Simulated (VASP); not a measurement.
Write the native input for VASP 6.6.1 that does the following.

```
Task                   : relaxation of cell and atoms
Functional             : PBE
Potentials or basis    : VASP PAW PBE potentials, release 64 (Si)
Cutoff                 : 600 eV
k mesh                 : 6 × 6 × 2
Occupations            : gaussian, width 0.1 eV
Spin                   : no spin polarisation
Dipole correction      : no
Further INCAR settings : ALGO = Normal; EDIFF = 1e-06; IBRION = 2; EDIFFG = -0.04; NSW = 90; ISIF = 3
```

The structure of Si lies in POSCAR:

```
Si
1.0
    3.0574570700      0.0000000000      0.0000000000
   -1.5287285400      2.6478355000      0.0000000000
    0.0000000000      0.0000000000     14.8380658300
Si
6
Direct
    0.6666666700      0.3333333300      0.9172385900
    0.0000000000      0.0000000000      0.2500000000
    0.6666666700      0.3333333300      0.5827614100
    0.3333333300      0.6666666700      0.4172385900
    0.0000000000      0.0000000000      0.7500000000
    0.3333333300      0.6666666700      0.0827614100
```

These files were run (other wordings do the same):

INCAR

```
ALGO = Normal
EDIFF = 1E-6
EDIFFG = -0.04
ENCUT = 600
GGA = PE
IBRION = 2
ISIF = 3
ISMEAR = 0
LASPH = True
LCHARG = False
LREAL = False
LWAVE = False
NELM = 100
NSW = 90
PREC = Accurate
SIGMA = 0.1
```

KPOINTS

```
k-points
0
Gamma
  6 6 2
```

Potentials or basis: VASP PAW PBE potentials, release 64 (Si).

Command:

```bash
$ cat potpaw_PBE.64/Si/POTCAR > POTCAR
$ mpirun -np 1 vasp_std > vasp.out
```

Results of the run:

```json
{
 "Relaxed volume": "14.75 Å³/atom",
 "Relaxed cell": "a = 2.930 Å, b = 2.930 Å, c = 11.904 Å, α = 90.00°, β = 90.00°, γ = 120.00°",
 "Space group after relaxing (to 0.05 Å)": "P6_3/mmc (No. 194)",
 "Energy gained by relaxing": "402.7 meV/atom",
 "Ionic steps": "19",
 "Pressure after relaxing": "0.0 GPa",
 "Largest force after relaxing": "0.004 eV/Å"
}
```

Caveat: the k points lie up to 0.41 Å⁻¹ apart in the final cell; the volume moved by over 15 % at a fixed basis, so the end points are rough.

Run time: 4.4 min on 1 thread of Intel(R) Xeon(R) Platinum 8259CL CPU @ 2.50GHz (Skylake/Cascade Lake), on a shared host, peak memory 0.25 GiB.

A second look at the settings:

There is a warning in the output of the VASP run above:

```
Your highest band is occupied at some k-points! Unless you are
performing a calculation for an insulator or semiconductor, without
unoccupied bands, you have included TOO FEW BANDS!! Please increase
the parameter NBANDS in file INCAR to ensure that the highest band
is unoccupied at all k-points. It is always recommended to include
a few unoccupied bands to accelerate the convergence of
molecular-dynamics runs (even for insulators or semiconductors),
since the presence of unoccupied bands improves wavefunction
prediction and helps to suppress 'band-crossings'.
```

With 16 bands the highest one wasn't always empty. A run without an empty band can't tell whether further states should be occupied, and if they should, its results are off.

The run was repeated with this line in the INCAR, and nothing else changed:

```
NBANDS = 23
```

The warning no longer appears.

|  | first run | second run |
| --- | --- | --- |
| relaxed volume per atom (Å³) | 14.75 | 14.75 |
| relaxed length of the first cell vector (Å) | 2.930 | 2.931 |
| relaxed length of the third cell vector (Å) | 11.904 | 11.903 |

Here the values hardly move, which could only be known by checking.

Both runs used VASP 6.6.1, the later one in a build with local bug fixes. The second took 5.5 min on one core of an Intel Xeon 6975P-C, on a shared host.
